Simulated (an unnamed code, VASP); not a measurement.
# Cross-check of SnH5CN2Cl3 between VASP and the unnamed code, part 2 of 2

One calculation is typed for both programs; each brings its own data sets. How far apart do they land? The cell is taken from a series of runs on this material, whose earlier steps may have relaxed, scaled, displaced or heated it; both programs get it as it stands.

VASP 6.6.1 and the unnamed code.

So far: Set-up; VASP: G0W0 gap, PBE.

## 3. The unnamed code: G0W0 gap, PBE

Level of this step: the unnamed code beside VASP: G0W0 on Kohn-Sham DFT, plane waves, PBE (unnamed code).

The unnamed code runs on its PAW soft_1 files.

The same cell, functional and mesh now go to the unnamed code, which takes its cutoff from its data sets.

The input, input.yaml:

```yaml
crystal:
  lattice:
    - [6.040487, 0.0, 0.0]
    - [0.0, 3.859191, 4.153885]
    - [0.0, -3.859191, 4.153885]
  atoms:
    - { symbol: Sn, position: [0.5, 0.372251, 0.372251] }
    - { symbol: H, position: [0.205496, 0.725508, 0.725508] }
    - { symbol: H, position: [0.794504, 0.725508, 0.725508] }
    - { symbol: H, position: [0.329683, 0.916176, 0.916176] }
    - { symbol: H, position: [0.670317, 0.916176, 0.916176] }
    - { symbol: H, position: [0.0, 0.053322, 0.053322] }
    - { symbol: C, position: [0.0, 0.921717, 0.921717] }
    - { symbol: "N", position: [0.191086, 0.847581, 0.847581] }
    - { symbol: "N", position: [0.808914, 0.847581, 0.847581] }
    - { symbol: Cl, position: [0.5, 0.855812, 0.351215] }
    - { symbol: Cl, position: [0.5, 0.351215, 0.855812] }
    - { symbol: Cl, position: [0.0, 0.393951, 0.393951] }
kpoints:
  mp_grid: { grid: [2, 4, 4] }
hamiltonian:
  xc: pbe
  pseudopotentials: { kind: paw, paw: { folder: soft_1 } }
scf:
  occupations: { method: fixed }
gw:
  n_empty_bands: 807
  ecut_chi: 150.0
  qp_bands: [v4, c4]
  qp_kpoints: band_edges
  screening: { model: contour_deformation }
```

Launch:

```sh
> dft run input.yaml --threads 2 --pin off --max-ram 92160MiB --backend cuda --events-out ev --progress --plain --runs-dir out --devices 1 --max-vram 13GiB
```

Numbers of over 12 decimals in the logs are rounded to 6 here.

Log:

```text
GPUs: using 1 of 1 available (devices: 1).
Engine: dft, x86_64-unknown-linux-gnu
Pseudopotentials: kind: paw
Pseudopotential: Sn, paw, valence charge 14, recommended cutoff 420 eV (normal), soft_1/Sn.paw
Pseudopotential: H, paw, valence charge 1, recommended cutoff 420 eV (normal), soft_1/H.paw
Pseudopotential: C, paw, valence charge 4, recommended cutoff 420 eV (normal), soft_1/C.paw
Pseudopotential: N, paw, valence charge 5, recommended cutoff 420 eV (normal), soft_1/N.paw
Pseudopotential: Cl, paw, valence charge 7, recommended cutoff 420 eV (normal), soft_1/Cl.paw
Functional definition: PBE
  parameter kappa = 0.804
  parameter beta = 0.066725
  exchange = pbe_x(kappa = kappa, mu = beta*pi^2/3)
  correlation = pbe_c(beta = beta)
device memory: the entry about to start is reckoned to put 1.8 GiB on a device that reports 40.3 GiB free (of which the cap on the GPU budget leaves the run 13.0 GiB)
GPU FFT provider: cuFFT
GPU libraries: cuBLAS 13.8.2, cuFFT 12.4.0, cuSOLVER 12.3.4
Crystal: 12 atoms, lattice volume = 193.666 Å³
Basis set: ecut = 420 eV, 3785 PW (Γ)
Bands: 39, of which v1, the nominal top of the filled ones, is band 27 counted from 1 (26 counted from 0)
Symmetry: 4 space group operations
Space group: Amm2 (ITA 38), of the structure as read, at distance tolerance 5.8e-5 Å
k-points: 14 of 32 (time reversal used)
Non-local potential: Sn, projectors of the file, l = 0: 2, l = 1: 2, l = 2: 2, l = 3: 1
Non-local potential: H, projectors of the file, l = 0: 2, l = 1: 1
Non-local potential: C, projectors of the file, l = 0: 2, l = 1: 2, l = 2: 1
Non-local potential: N, projectors of the file, l = 0: 2, l = 1: 2, l = 2: 1
Non-local potential: Cl, projectors of the file, l = 0: 2, l = 1: 2, l = 2: 1
PAW form: soft (Blöchl's): semilocal exchange-correlation on the pseudo side does not see the compensation charge
PAW one-centre angular grid: Sn, 590 points (default); XC on 64 Gauss nodes
PAW one-centre angular grid: H, 110 points (default); XC on 64 Gauss nodes
PAW one-centre angular grid: C, 110 points (default); XC on 64 Gauss nodes
PAW one-centre angular grid: N, 110 points (default); XC on 64 Gauss nodes
PAW one-centre angular grid: Cl, 110 points (default); XC on 64 Gauss nodes
Initial density: superposition of atomic densities (chi_scale 0.1, normalization cell), built separately for each of the 2 bonded fragments (scf.initial_density.interfragment_charge_transfer: auto; true builds it for the cell as a whole; a typed value also counts as a typed key of the start: scf.initial_density.chi_scale says what that changes, if anything)
Initial wavefunctions: pseudopotential atomic-orbital guess
GPU buffer pool allocated for 72000 grid points (all kernels)
GPU transforms: local potential and band sums: pruned to the plane-wave sphere, on 45×40×40
Functional: x = pbe(κ = 0.804, μ = 0.219515), c = pbe(β = 0.066725)
SCF iter   1: F=—  HF=-10370.077236 eV  |F-HF|=—  |Δ(HF+E_count)|=         —  Δρ=7.28e-2  dr2=8.82e0  ethr=3.10e-3  ⟨swp⟩=5.0  Hψ=2085  notcnv=0  defer=130
preconditioner: auto → Resta (q_TF=auto, 2.205 Å⁻¹)  ε∞=2.9  [insulator: Δε(μ)=1.127 eV  Ē_g=12.372 eV  n_scr=28 (ndim 8)  ℏωp=16.9 eV  f_vac=0.051  ε∞_Penn≈2.9]
SCF iter   2: F=—  HF=-10367.632998 eV  |F-HF|=—  |Δ(HF+E_count)|=    2.44e0  Δρ=3.25e-2  dr2=1.39e0  ethr=3.10e-3  ⟨swp⟩=3.0  Hψ=1233  notcnv=0  defer=135
SCF iter   3: F=—  HF=-10367.339111 eV  |F-HF|=—  |Δ(HF+E_count)|=   2.94e-1  Δρ=1.17e-2  dr2=2.28e-1  ethr=2.57e-3  ⟨swp⟩=2.0  Hψ=876  notcnv=0  defer=135
SCF iter   4: F=—  HF=-10367.314449 eV  |F-HF|=—  |Δ(HF+E_count)|=   2.47e-2  Δρ=2.75e-3  dr2=1.63e-2  ethr=4.22e-4  ⟨swp⟩=2.0  Hψ=784  notcnv=0  defer=140
SCF iter   5: F=—  HF=-10367.319474 eV  |F-HF|=—  |Δ(HF+E_count)|=   5.02e-3  Δρ=8.64e-4  dr2=1.82e-3  ethr=3.02e-5  ⟨swp⟩=2.0  Hψ=763  notcnv=0  defer=140
SCF iter   6: F=—  HF=-10367.321107 eV  |F-HF|=—  |Δ(HF+E_count)|=   1.63e-3  Δρ=1.82e-4  dr2=8.65e-5  ethr=3.37e-6  ⟨swp⟩=2.1  Hψ=805  notcnv=0  defer=140
SCF iter   7: F=—  HF=-10367.321127 eV  |F-HF|=—  |Δ(HF+E_count)|=   1.99e-5  Δρ=5.42e-5  dr2=6.12e-6  ethr=1.60e-7  ⟨swp⟩=2.0  Hψ=860  notcnv=0  defer=138
SCF iter   8: F=—  HF=-10367.321137 eV  |F-HF|=—  |Δ(HF+E_count)|=   9.26e-6  Δρ=9.62e-6  dr2=2.62e-7  ethr=1.13e-8  ⟨swp⟩=2.0  Hψ=670  notcnv=0  defer=139
SCF iter   9: F=-10367.321137 eV  HF=-10367.321137 eV  |F-HF|=2.31e-8  |Δ(HF+E_count)|=   4.96e-7  Δρ=2.14e-6  dr2=1.01e-8  ethr=1.85e-10  ⟨swp⟩=14.7  Hψ=3460  notcnv=0
SCF 1 converged in 9 iterations: F = -10367.321137 eV  dr2 = 1.01e-8
  greatest PAW one-centre occupation: 0.993 electrons in one spin orbital (limit 2), on the Sn atom at site 0 (counted from 0), in its partial waves of l = 2
device memory: the entry about to start is reckoned to put 2.4 GiB (of the 2.4 GiB reckoned in all, the device holds 0.1 GiB already) on a device that reports 40.2 GiB free (of which the cap on the GPU budget leaves the run 13.0 GiB)
[...]
valence top: of the k-points left out ik 5 came nearest to being solved in a further pass, in band 27 (counted from 1, as in the quasiparticle table): it holds the edge there only if its correction is more favourable than any solved in that band by at least 1.832 eV; those differ by 0.471 eV
    conduction bottom: of the k-points left out ik 5 came nearest to being solved in a further pass, in band 28 (counted from 1, as in the quasiparticle table): it holds the edge there only if its correction is more favourable than any solved in that band by at least 1.435 eV; those differ by 0.928 eV
  `?` marks the rows in doubt; gw_qp.tsv's column doubts and the gw_qp event give each row's grounds
    ik  band        ε_KS         Σx   Σc(E_QP)       V_xc       Z   E_QP_lin       E_QP  E_QP is
     0    24      0.0317   -20.4537     3.1991   -16.1331  0.7136    -1.1613    -1.0897  root
     0    25      0.3217   -20.4489     3.1600   -16.1972  0.7083    -0.8371    -0.7700  root
     0    26      0.6245   -20.0340     3.2327   -15.6038  0.7102    -0.6722    -0.5729  root
     0    27      0.8384   -20.3866     3.3290   -15.8377  0.7101    -0.4914    -0.3815  root ?
     0    28      5.4681    -8.7483    -4.2446   -14.2396  0.7648     6.8277     6.7148  root ?
     0    29      6.4474    -5.6949    -3.9464   -10.2489  0.7901     7.0662     7.0549  root
     0    30      7.1127    -9.3957    -4.5025   -14.3099  0.7019     7.5331     7.5243  root
     0    31      7.7477    -7.5758    -4.4003   -12.3557  0.7238     8.1343     8.1273  root
     2    24      0.4517   -21.0643     3.1020   -16.8296  0.7227    -0.7516    -0.6809  root
     2    25      0.5329   -19.8334     3.1566   -15.4841  0.7119    -0.7569    -0.6599  root
     2    26      0.7477   -20.1533     3.3244   -15.6072  0.7096    -0.5860    -0.4740  root ?
     2    27      1.0570   -19.4783     1.7784   -16.8201  0.7330     0.1461     0.1772  root
     2    28      5.0118    -8.7821    -3.7089   -12.8322  0.7622     5.3563     5.3529  root
     2    29      5.5049    -8.9784    -4.2659   -14.6151  0.7625     6.9260     6.8757  root
     2    30      6.6972    -9.1032    -4.2703   -13.7829  0.7186     7.1141     7.1066  root
     2    31      7.3783    -8.8926    -4.5020   -13.8269  0.7126     7.8194     7.8105  root
     3    24      0.1617   -20.2543     3.2253   -15.9153  0.7076    -1.0247    -0.9520  root
     3    25      0.4069   -21.2092     3.0867   -16.9685  0.7280    -0.8218    -0.7471  root
     3    26      0.7765   -19.8396     2.7538   -15.9762  0.7177    -0.4020    -0.3330  root
     3    27      0.7873   -20.2445     3.3229   -15.7013  0.7100    -0.5436    -0.4329  root ?
     3    28      5.4723    -8.9921    -4.2629   -14.4741  0.7617     6.7864     6.6914  root
     3    29      6.1839    -9.0418    -4.1315   -13.6683  0.7389     6.6891     6.6788  root
     3    30      6.2408    -8.6286    -4.0324   -13.0776  0.7500     6.6637     6.6573  root
     3    31      6.5952    -8.7217    -4.1903   -13.3151  0.7260     7.0050     6.9982  root
     4    24      0.4932   -19.7338     3.1839   -15.3542  0.7111    -0.8015    -0.7027  root
     4    25      0.5008   -21.2733     3.0517   -17.0815  0.7282    -0.7099    -0.6393  root
     4    26      0.7045   -19.9784     3.2737   -15.4888  0.7101    -0.6200    -0.5114  root ?
     4    27      1.3614   -19.0612     1.4772   -16.7421  0.7381     0.4932     0.5195  root
     4    28      4.7540    -8.4914    -3.6515   -12.4926  0.7665     5.1070     5.1037  root
[...]
6    24      0.4312   -19.4985     3.2271   -15.0669  0.7097    -0.8780    -0.7734  root ?
[...]
6    26      0.6960   -19.9344     3.3070   -15.4043  0.7098    -0.6403    -0.5272  root ?
[...]
7    24      0.5286   -19.8040     3.2708   -15.3216  0.7096    -0.7906    -0.6830  root ?
[...]
7    26      0.7990   -20.2760     3.3503   -15.6962  0.7100    -0.5473    -0.4305  root ?
[...]
8    25      0.5972   -19.9816     3.2611   -15.5111  0.7105    -0.7175    -0.6122  root ?
     8    26      0.8212   -20.3479     3.3221   -15.8044  0.7108    -0.5110    -0.4002  root ?
[...]
9    25      0.6318   -20.0170     3.2800   -15.5207  0.7106    -0.6933    -0.5844  root ?
     9    26      0.8700   -20.5359     3.2798   -16.0478  0.7123    -0.4404    -0.3383  root ?
[...]
10    26      0.8671   -20.4818     3.3202   -15.9431  0.7112    -0.4596    -0.3513  root ?
[...]
11    26      0.8821   -20.5205     3.2920   -16.0174  0.7119    -0.4328    -0.3290  root ?
[...]
12    26      0.8129   -20.2764     3.3115   -15.7450  0.7109    -0.5172    -0.4070  root ?
[...]
12    31      6.1956    -8.9224    -3.9945   -13.2618  0.7407     6.5450     6.5405  root
    13    24      0.2460   -20.8236     3.2265   -16.4647  0.7153    -0.9592    -0.8864  root
    13    25      0.7325   -20.3888     3.2062   -15.9956  0.7130    -0.5468    -0.4545  root
    13    26      0.9171   -20.6002     3.2936   -16.0967  0.7120    -0.3956    -0.2928  root ?
    13    27      2.7159   -19.0837     0.7905   -17.5440  0.7498     1.9499     1.9667  root
    13    28      4.0136    -6.9459    -3.7086   -10.9729  0.7688     4.3348     4.3319  root
    13    29      4.3261    -8.0423    -3.5549   -11.8890  0.7737     4.6199     4.6177  root
    13    30      4.3975    -7.8121    -3.5678   -11.6634  0.7715     4.6831     4.6810  root
    13    31      5.6892    -9.3599    -4.4041   -15.2533  0.7580     7.2302     7.1786  root
```

It took 63 s on 1 × NVIDIA H100 80GB HBM3 (shared by up to 6 runs) with 2 threads of AMD EPYC 7R13 (Zen 3), shared host; peak memory 3.3 GiB.

## 4. Side by side

Known differences besides the potentials themselves: fixed occupations in the unnamed code, narrow Gaussian smearing in VASP; the cutoff is 420 eV in the unnamed code and 450 eV in VASP; VASP leaves aspherical gradient terms in its spheres out (LASPH is not set), the unnamed code keeps them; the unnamed code integrates over frequency by contour deformation, VASP on a grid of NOMEGA points; the unnamed code's G0W0 levels solve the quasiparticle equation, VASP's are linearised. Total energies have different zeros and are not compared.

The two programs side by side:

| quantity | unnamed code | VASP | difference |
| --- | --- | --- | --- |
| G0W0 gap on the mesh (eV) | 2.37 | 2.41 | -0.04 |
| Kohn-Sham gap under it (eV) | 1.30 | 1.30 | 0.00 |

## 5. What came out

* difference in G0W0 gap on the mesh (G0W0 gap, PBE): -0.043 eV

In words: The difference in G0W0 gap on the mesh is -0.043 eV (G0W0 gap, PBE). Such differences can come from data sets, numerical settings and the points named under the comparisons, not from the functional's error against experiment.

[Lines on the potential files, build, host, timing and source positions are cut from VASP's logs without a mark.]

[Logs are printed without paths, hosts, clocks, repeated set-up lines and the standing remarks that a program may print on its own settings, such as how far it seeks lower states.]

[Hosts, paths, dates, database ids (printed as entryN), source tags and the programs' standing remarks are cut or masked in the printed files.]
